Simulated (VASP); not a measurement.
# Quasiparticle energies of Germanium in VASP, part 3 of 3

Aim: the quasiparticle gap of Germanium, and what it costs to get it. The cell has space group Fd-3m. The start is a cell from a database of measured crystal structures.

VASP 6.6.1, plane waves and PAW; the level of theory is named at each step.

So far, gap on the k-mesh (eV): step 2 (orbitals for a start with a gap, PBE) 0.0241; step 3 (a start with a gap, HSE06) 0.830.

### Step 5. evGW0 (continued)

Level of this step: evGW0 on HSE06; plane waves and PAW (Ge_d_GW) (VASP).

Parts of OUTCAR (step 5):

```text
   NELECT =      28.0000    total number of electrons

 E-fermi :   3.0207

 QP shifts <psi_nk| G(iteration)W_0 |psi_nk>: iteration 1
 for sc-GW calculations column KS-energies equals QP-energies in previous step
 and V_xc(KS)=  KS-energies - (<T + V_ion + V_H > + <T+V_H+V_ion>^1  + <V_x>^1)
 k-point   1 :       0.0000    0.0000    0.0000
  band No.  KS-energies  QP-energies   sigma(KS)   V_xc(KS)     V^pw_x(r,r')   Z            occupation Imag(sigma)
    ...
     11     -11.4622     -11.0117     -12.0520     -12.7148     -17.8611       0.6798       2.0000       0.9109
     12       2.6057       2.2780     -12.6387     -12.2227     -13.0575       0.7876       2.0000       0.0061
     13       2.6057       2.2780     -12.6387     -12.2227     -13.0575       0.7876       2.0000       0.0061
     14       2.6057       2.2780     -12.6387     -12.2227     -13.0575       0.7876       2.0000       0.0061
     15       3.4892       3.5915     -11.9647     -12.0946      -8.2172       0.7870       0.0000      -0.1701
     16       5.8394       5.6275     -10.4221     -10.1502      -6.3329       0.7796       0.0000      -0.1771
     17       5.8394       5.6275     -10.4221     -10.1502      -6.3329       0.7796       0.0000      -0.1771
     18       5.8394       5.6275     -10.4221     -10.1502      -6.3329       0.7796       0.0000      -0.1771
    ...

 k-point   2 :       0.1667    0.0000    0.0000
  band No.  KS-energies  QP-energies   sigma(KS)   V_xc(KS)     V^pw_x(r,r')   Z            occupation Imag(sigma)
    ...
     11     -11.0891     -10.6587     -12.0932     -12.7223     -17.7603       0.6841       2.0000       0.8821
     12      -0.6772      -0.8224     -12.3463     -12.1568     -13.6257       0.7663       2.0000       0.0518
     13       2.0551       1.7401     -12.4131     -12.0117     -12.9502       0.7845       2.0000       0.0107
     14       2.0551       1.7401     -12.4131     -12.0117     -12.9502       0.7845       2.0000       0.0107
     15       4.2768       4.2126     -10.9249     -10.8435      -7.1308       0.7877       0.0000      -0.1680
     16       6.5770       6.3436     -10.5934     -10.2923      -6.3133       0.7753       0.0000      -0.1910
     17       6.5770       6.3436     -10.5934     -10.2923      -6.3133       0.7753       0.0000      -0.1910
     18       7.5845       7.3589     -10.9630     -10.6712      -6.4188       0.7733       0.0000      -0.2181
    ...

 QP shifts <psi_nk| G(iteration)W_0 |psi_nk>: iteration 2
 k-point   1 :       0.0000    0.0000    0.0000
  band No. old QP-enery  QP-energies   sigma(KS)   T+V_ion+V_H  V^pw_x(r,r')   Z            occupation Imag(sigma)
    ...
     11     -11.0117     -10.9361     -12.1535       1.2525     -17.8611       0.6823       2.0000       0.8430
     12       2.2780       2.2266     -12.6157      14.8284     -13.0575       0.7871       2.0000       0.0082
     13       2.2780       2.2266     -12.6157      14.8284     -13.0575       0.7871       2.0000       0.0082
     14       2.2780       2.2266     -12.6157      14.8284     -13.0575       0.7871       2.0000       0.0082
     15       3.5915       3.5734     -12.0153      15.5838      -8.2172       0.7846       0.0000      -0.1733
     16       5.6275       5.5786     -10.4250      15.9896      -6.3329       0.7788       0.0000      -0.1768
     17       5.6275       5.5786     -10.4250      15.9896      -6.3329       0.7788       0.0000      -0.1768
     18       5.6275       5.5786     -10.4250      15.9896      -6.3329       0.7788       0.0000      -0.1768
    ...

 QP shifts <psi_nk| G(iteration)W_0 |psi_nk>: iteration 3
 k-point   1 :       0.0000    0.0000    0.0000
  band No. old QP-enery  QP-energies   sigma(KS)   T+V_ion+V_H  V^pw_x(r,r')   Z            occupation Imag(sigma)
    ...
     11     -10.9361     -10.9258     -12.1736       1.2525     -17.8611       0.6833       2.0000       0.8302
     12       2.2266       2.2170     -12.6139      14.8284     -13.0575       0.7869       2.0000       0.0084
     13       2.2266       2.2170     -12.6139      14.8284     -13.0575       0.7869       2.0000       0.0084
     14       2.2266       2.2170     -12.6139      14.8284     -13.0575       0.7869       2.0000       0.0084
     15       3.5734       3.5665     -12.0192      15.5838      -8.2172       0.7842       0.0000      -0.1735
     16       5.5786       5.5680     -10.4246      15.9896      -6.3329       0.7788       0.0000      -0.1768
     17       5.5786       5.5680     -10.4246      15.9896      -6.3329       0.7788       0.0000      -0.1768
     18       5.5786       5.5680     -10.4246      15.9896      -6.3329       0.7788       0.0000      -0.1768
    ...

 QP shifts <psi_nk| G(iteration)W_0 |psi_nk>: iteration 4
 k-point   1 :       0.0000    0.0000    0.0000
  band No. old QP-enery  QP-energies   sigma(KS)   T+V_ion+V_H  V^pw_x(r,r')   Z            occupation Imag(sigma)
    ...
     11     -10.9258     -10.9250     -12.1772       1.2525     -17.8611       0.6834       2.0000       0.8280
     12       2.2170       2.2151     -12.6138      14.8284     -13.0575       0.7869       2.0000       0.0085
     13       2.2170       2.2151     -12.6138      14.8284     -13.0575       0.7869       2.0000       0.0085
     14       2.2170       2.2151     -12.6138      14.8284     -13.0575       0.7869       2.0000       0.0085
     15       3.5665       3.5648     -12.0195      15.5838      -8.2172       0.7841       0.0000      -0.1735
     16       5.5680       5.5658     -10.4245      15.9896      -6.3329       0.7788       0.0000      -0.1767
     17       5.5680       5.5658     -10.4245      15.9896      -6.3329       0.7788       0.0000      -0.1767
     18       5.5680       5.5658     -10.4245      15.9896      -6.3329       0.7788       0.0000      -0.1767
    ...

[... 9 parts as in an earlier step ...]

[... 28 further parts left out ...]
```

This step gave:

```
quasiparticle gap on the mesh                 : 1.108 eV
smallest direct quasiparticle gap on the mesh : 1.350 eV
gap of the starting orbitals on the mesh      : 0.8299 eV
```

QP gap by iteration, by row:

| iteration | gap (eV) | direct gap (eV) |
| --- | --- | --- |
| 1 | 1.087 | 1.313 |
| 2 | 1.107 | 1.347 |
| 3 | 1.108 | 1.349 |
| 4 | 1.108 | 1.35 |

GW takes the gap from 0.830 to 1.108 eV. Spin-orbit coupling is left out. The value holds for 296 bands, ENCUTGW = 200 eV and this mesh, and isn't shown to be converged in them. VASP warns that the automatic setting of its frequency mesh failed and advises more k points, so the value is in doubt.

### Step 6. QPGW0

This step: QPGW0 on HSE06; plane waves and PAW (Ge_d_GW) (VASP 6.6.1).

Here the orbitals are updated too, by diagonalising a Hermitian self-energy in the bands up to NBANDSGW.

INCAR reads:

```
SYSTEM = Ge
PREC = Accurate
ENCUT = 400
ISMEAR = 0
SIGMA = 0.01
LREAL = .FALSE.
LHFCALC = .TRUE.
AEXX = 0.25
GGA = PE
HFSCREEN = 0.2
LASPH = .TRUE.
NBANDS = 296
PRECFOCK = Fast
ALGO = QPGW0
NELMGW = 4
ENCUTGW = 200
NOMEGA = 48
NBANDSGW = 32
LWAVE = .FALSE.
LCHARG = .FALSE.
```

POSCAR reads:

```
Ge
1.0
    0.0000000000      2.8289100000      2.8289100000
    2.8289100000      0.0000000000      2.8289100000
    2.8289100000      2.8289100000      0.0000000000
Ge
2
Direct
    0.0000000000      0.0000000000      0.0000000000
    0.2500000000      0.2500000000      0.2500000000
```

KPOINTS reads:

```
Automatic mesh
0
Gamma
6 6 6
0 0 0
```

PAW data sets: Ge_d_GW (PBE family, release 64).

The run is started by

```
> mpirun -np 8 vasp_std
```

The log of the run:

```text
[banner, memory and clock lines left out]
running    8 mpi-ranks, on    1 nodes
[...]
|                                                                             |
|           W    W    AA    RRRRR   N    N  II  N    N   GGGG   !!!           |
|           W    W   A  A   R    R  NN   N  II  NN   N  G    G  !!!           |
|           W    W  A    A  R    R  N N  N  II  N N  N  G       !!!           |
|           W WW W  AAAAAA  RRRRR   N  N N  II  N  N N  G  GGG   !            |
|           WW  WW  A    A  R   R   N   NN  II  N   NN  G    G                |
|           W    W  A    A  R    R  N    N  II  N    N   GGGG   !!!           |
|                                                                             |
|     For optimal performance we recommend to set                             |
|       NCORE = 2 up to number-of-cores-per-socket                            |
|     NCORE specifies how many cores store one orbital (NPAR=cpu/NCORE).      |
|     This setting can greatly improve the performance of VASP for DFT.       |
|     The default, NCORE=1 might be grossly inefficient on modern             |
|     multi-core architectures or massively parallel machines. Do your [...]  |
|     Unfortunately you need to use the default for GW and RPA                |
|     calculations (for HF NCORE is supported but not extensively tested      |
|     yet).                                                                   |
|                                                                             |

|                                                                             |
|           W    W    AA    RRRRR   N    N  II  N    N   GGGG   !!!           |
|           W    W   A  A   R    R  NN   N  II  NN   N  G    G  !!!           |
|           W    W  A    A  R    R  N N  N  II  N N  N  G       !!!           |
|           W WW W  AAAAAA  RRRRR   N  N N  II  N  N N  G  GGG   !            |
|           WW  WW  A    A  R   R   N   NN  II  N   NN  G    G                |
|           W    W  A    A  R    R  N    N  II  N    N   GGGG   !!!           |
|                                                                             |
|     The default for ENCUTGWSOFT is different in this version of VASP.       |
|     please manually set ENCUTGWSOFT =200 in the INCAR file.                 |
|                                                                             |

 LDA part: xc-table for (Slater+PW92), standard interpolation
 found WAVECAR, reading the header
 POSCAR, INCAR and KPOINTS ok, starting setup
[...]
reading WAVECAR
 the WAVECAR file was read successfully
 initial charge from wavefunction
 available memory per node:     89.13 GB, setting MAXMEM to     91264

 The Fermi energy was updated, please check that it is located mid-gap
[...]
total number of BLAS operations      25363.97 Gflops
NQ=  11    0.5000    0.3333    0.0000,
|.........|.........|.........|.........|.........|.........|.........|.........
 performed      42057000 updates of chi_q(r,r)
 total number of BLAS operations      28678.20 Gflops
NQ=  12   -0.3333    0.3333    0.0000,
|.........|.........|.........|.........|.........|.........|.........|.........
 performed      46376000 updates of chi_q(r,r)
 total number of BLAS operations      31465.54 Gflops
NQ=  13    0.5000    0.5000    0.0000,
|.........|.........|.........|.........|.........|.........|.........|.........
 performed      48952000 updates of chi_q(r,r)
 total number of BLAS operations      33345.78 Gflops
NQ=  14    0.5000    0.3333    0.1667,
|.........|.........|.........|.........|.........|.........|.........|.........
 performed      54446000 updates of chi_q(r,r)
 total number of BLAS operations      36991.55 Gflops
NQ=  15   -0.3333    0.3333    0.1667,
|.........|.........|.........|.........|.........|.........|.........|.........
 performed      59637000 updates of chi_q(r,r)
 total number of BLAS operations      40388.53 Gflops
NQ=  16   -0.3333    0.5000    0.1667,
|.........|.........|.........|.........|.........|.........|.........|.........
 performed      63975000 updates of chi_q(r,r)
 total number of BLAS operations      43307.64 Gflops
 resolving degeneracies of screened two electron integrals

 QP shifts <psi_nk| G(iteration)W_0 |psi_nk>: iteration 3
 NQ=           1  operations          48
 NQ=           2  operations           6
 NQ=           3  operations           6
 NQ=           4  operations          12
 NQ=           5  operations           8
 NQ=           6  operations           2
 NQ=           7  operations           2
 NQ=           8  operations           2
 NQ=           9  operations           4
 NQ=          10  operations           8
 NQ=          11  operations           2
 NQ=          12  operations           4
 NQ=          13  operations          16
 NQ=          14  operations           2
 NQ=          15  operations           2
 NQ=          16  operations           4
 allocating   6 responsefunctions rank=   304
 shmem allocating  48 responsefunctions rank=   304
 response function shared by NCSHMEM nodes    1
 Doing            6  frequencies on each core in blocks of           48
NQ=   1    0.0000    0.0000    0.0000,
|.........|.........|.........|.........|.........|.........|.........|.........
 performed       2008000 updates of chi_q(r,r)
 total number of BLAS operations       1286.96 Gflops
NQ=   2    0.1667    0.0000    0.0000,
|.........|.........|.........|.........|.........|.........|.........|.........
 performed       5304000 updates of chi_q(r,r)
 total number of BLAS operations       3582.21 Gflops
NQ=   3    0.3333    0.0000    0.0000,
|.........|.........|.........|.........|.........|.........|.........|.........
 performed       8600000 updates of chi_q(r,r)
 total number of BLAS operations       5754.67 Gflops
NQ=   4    0.5000    0.0000    0.0000,
|.........|.........|.........|.........|.........|.........|.........|.........
 performed      11442000 updates of chi_q(r,r)
 total number of BLAS operations       7436.87 Gflops
NQ=   5    0.1667    0.1667    0.0000,
|.........|.........|.........|.........|.........|.........|.........|.........
 performed      14738000 updates of chi_q(r,r)
 total number of BLAS operations       9732.13 Gflops
NQ=   6    0.3333    0.1667    0.0000,
[key lines of the parts left out:]
E-fermi :   3.0207
```

It took 1.5 h on 8 MPI ranks of Intel Xeon Platinum 8375C at 2.90GHz (Ice Lake), shared host.

The run was cut off at its time limit.

More ranks or a longer limit would be the way on.

### Step 7. What came out

* evGW0 on HSE06, 296 bands, ENCUTGW 200 eV, NOMEGA 48, mesh 6×6×6: 0.830 → 1.108 eV

In words: evGW0 gives a quasiparticle gap of 1.108 eV on the mesh, 0.28 eV over the HSE06 gap on the same mesh. On this mesh the starting valence top lies at Γ and the conduction bottom at (0.5, 0, 0), so the starting gap is indirect. In evGW0 the first pass, which is the one-shot result, gives 1.087 eV and pass 4 gives 1.108 eV; the last pass changed the gap by +0 meV, so the loop is converged. Bands, response cutoff and mesh weren't tested for convergence, and band edges off the mesh aren't seen. The QPGW0 run ended without a result (timeout). The orbitals give an independent-particle dielectric component as large as 29 on this mesh, so the screening is unlikely to be converged. In Ge_d_GW the d shell is in the valence without all the semicore s and p states of the same shell; those stay frozen in the core, and how far that moves the GW gap wasn't tested here. Spin-orbit coupling is left out; with Ge in the cell it can split or shift band edges, by an amount that depends on which atoms form them and isn't tested here. VASP warned that the automatic setting of its frequency mesh failed, and advised more k points, in all GW runs. Those values are in doubt. Not tabulated here, as repeats of values shown or as unfit to read for their mesh, reference level or band range: eps2 curves (empty bands); eps1 curves and static values (empty bands).

### Correction: the frequency grid was too coarse

Before these numbers are used, one warning in the log of the evGW0 run needs an answer:

```text
 -----------------------------------------------------------------------------
|                                                                             |
|           W    W    AA    RRRRR   N    N  II  N    N   GGGG   !!!           |
|           W    W   A  A   R    R  NN   N  II  NN   N  G    G  !!!           |
|           W    W  A    A  R    R  N N  N  II  N N  N  G       !!!           |
|           W WW W  AAAAAA  RRRRR   N  N N  II  N  N N  G  GGG   !            |
|           WW  WW  A    A  R   R   N   NN  II  N   NN  G    G                |
|           W    W  A    A  R    R  N    N  II  N    N   GGGG   !!!           |
|                                                                             |
|     Automatic setting of frequency mesh for GW failed. Frequency mesh       |
|     properly not suitable for determining QP energies. Consider             |
|     increasing number of kpoints.                                           |
|                                                                             |
 -----------------------------------------------------------------------------
```

The input set NOMEGA = 48 and nothing else about the grid, which reaches 243 eV with a spacing of 0.46 eV near 10 eV. Its first step, 0.42 eV, is too large beside a starting gap of 0.83 eV. The warning suggests more k points, but the grid itself can be refined on the same mesh. A coarse grid also brings a wide broadening, because the default CSHIFT goes as OMEGAMAX/NOMEGA, and that shifts the quasiparticle levels.

The rerun takes more frequencies, sets the end of the grid's dense part (OMEGAMAX), and fixes CSHIFT so that grid and broadening can be tested one at a time. After a fresh ground state and empty bands, the GW step runs with these changes:

```diff
-NOMEGA = 48
+NOMEGA = 384
+MAXMEM = 1400
+OMEGAMAX = 30
+CSHIFT = 0.2
```

MAXMEM only caps each rank's memory. Started by `mpirun -np 8 vasp_std`, it gives these band edges in OUTCAR:

```text
 k-point   1 :       0.0000    0.0000    0.0000
  band No. old QP-enery  QP-energies   sigma(KS)   T+V_ion+V_H  V^pw_x(r,r')   Z            occupation Imag(sigma)
    ...
     14       2.2465       2.2444     -12.5846      14.8284     -13.0575       0.7828       2.0000       0.0067
    ...
 k-point   4 :       0.5000    0.0000    0.0000
  band No. old QP-enery  QP-energies   sigma(KS)   T+V_ion+V_H  V^pw_x(r,r')   Z            occupation Imag(sigma)
    ...
     15       3.3122       3.3101     -10.6693      13.9788      -7.0296       0.7850       0.0000      -0.0504
```

The series that tests it:

| run | NOMEGA | OMEGAMAX (eV) | CSHIFT (eV) | spacing near 10 eV (eV) | grid warning | gap (eV) | wall time |
| --- | --- | --- | --- | --- | --- | --- | --- |
| first run | 48 | default | default | 0.46 | yes | 1.108 | 36 min |
| the same again | 48 | default | default | 0.46 | yes | 1.108 | 36 min |
| test | 192 | 30 | 0.4 | 0.30 | no | 1.085 | 40 min |
| test | 192 | 30 | 0.2 | 0.30 | no | 1.065 | 39 min |
| rerun | 384 | 30 | 0.2 | 0.15 | no | 1.066 | 45 min |

Doubling the grid from 192 to 384 points moves the gap by 1 meV, and the warning is gone. Halving the broadening from 0.4 to 0.2 eV moves it by 20 meV. So the frequency integration is now good to about 0.02 eV. The first run was on 8 MPI ranks of Intel Xeon Platinum 8375C at 2.90GHz (Ice Lake), shared host. The new runs used another build of VASP 6.6.1, on 8 MPI ranks of AMD EPYC (Zen 4) in a virtual machine, shared host.

The quasiparticle gap on this mesh is 1.07 eV, not 1.11 eV: the first grid put it 0.04 eV (4 %) too high. The GW correction to the starting gap is +0.24 eV in place of +0.28 eV. The smallest direct gap goes from 1.35 to 1.30 eV. Anything else that rests on VASP's first quasiparticle levels still carries the first grid's error. The reruns keep the bands, response cutoff and k mesh of the first, so they say nothing about convergence in those.

[Lines on the potential files, build, host, timing and source positions are cut from VASP's logs without a mark.]

[Logs are printed without paths, hosts, clocks, repeated set-up lines and the standing remarks that a program may print on its own settings, such as how far it seeks lower states.]

[Hosts, paths, dates, database ids (printed as entryN), source tags and the programs' standing remarks are cut or masked in the printed files.]

[Pressures printed for these runs are not shown converged in the cutoff: they can be off by several GPa and have the wrong sign.]

[In band tables of VASP the shares of atoms and orbitals are scaled to a sum of 1 inside the atoms' spheres.]
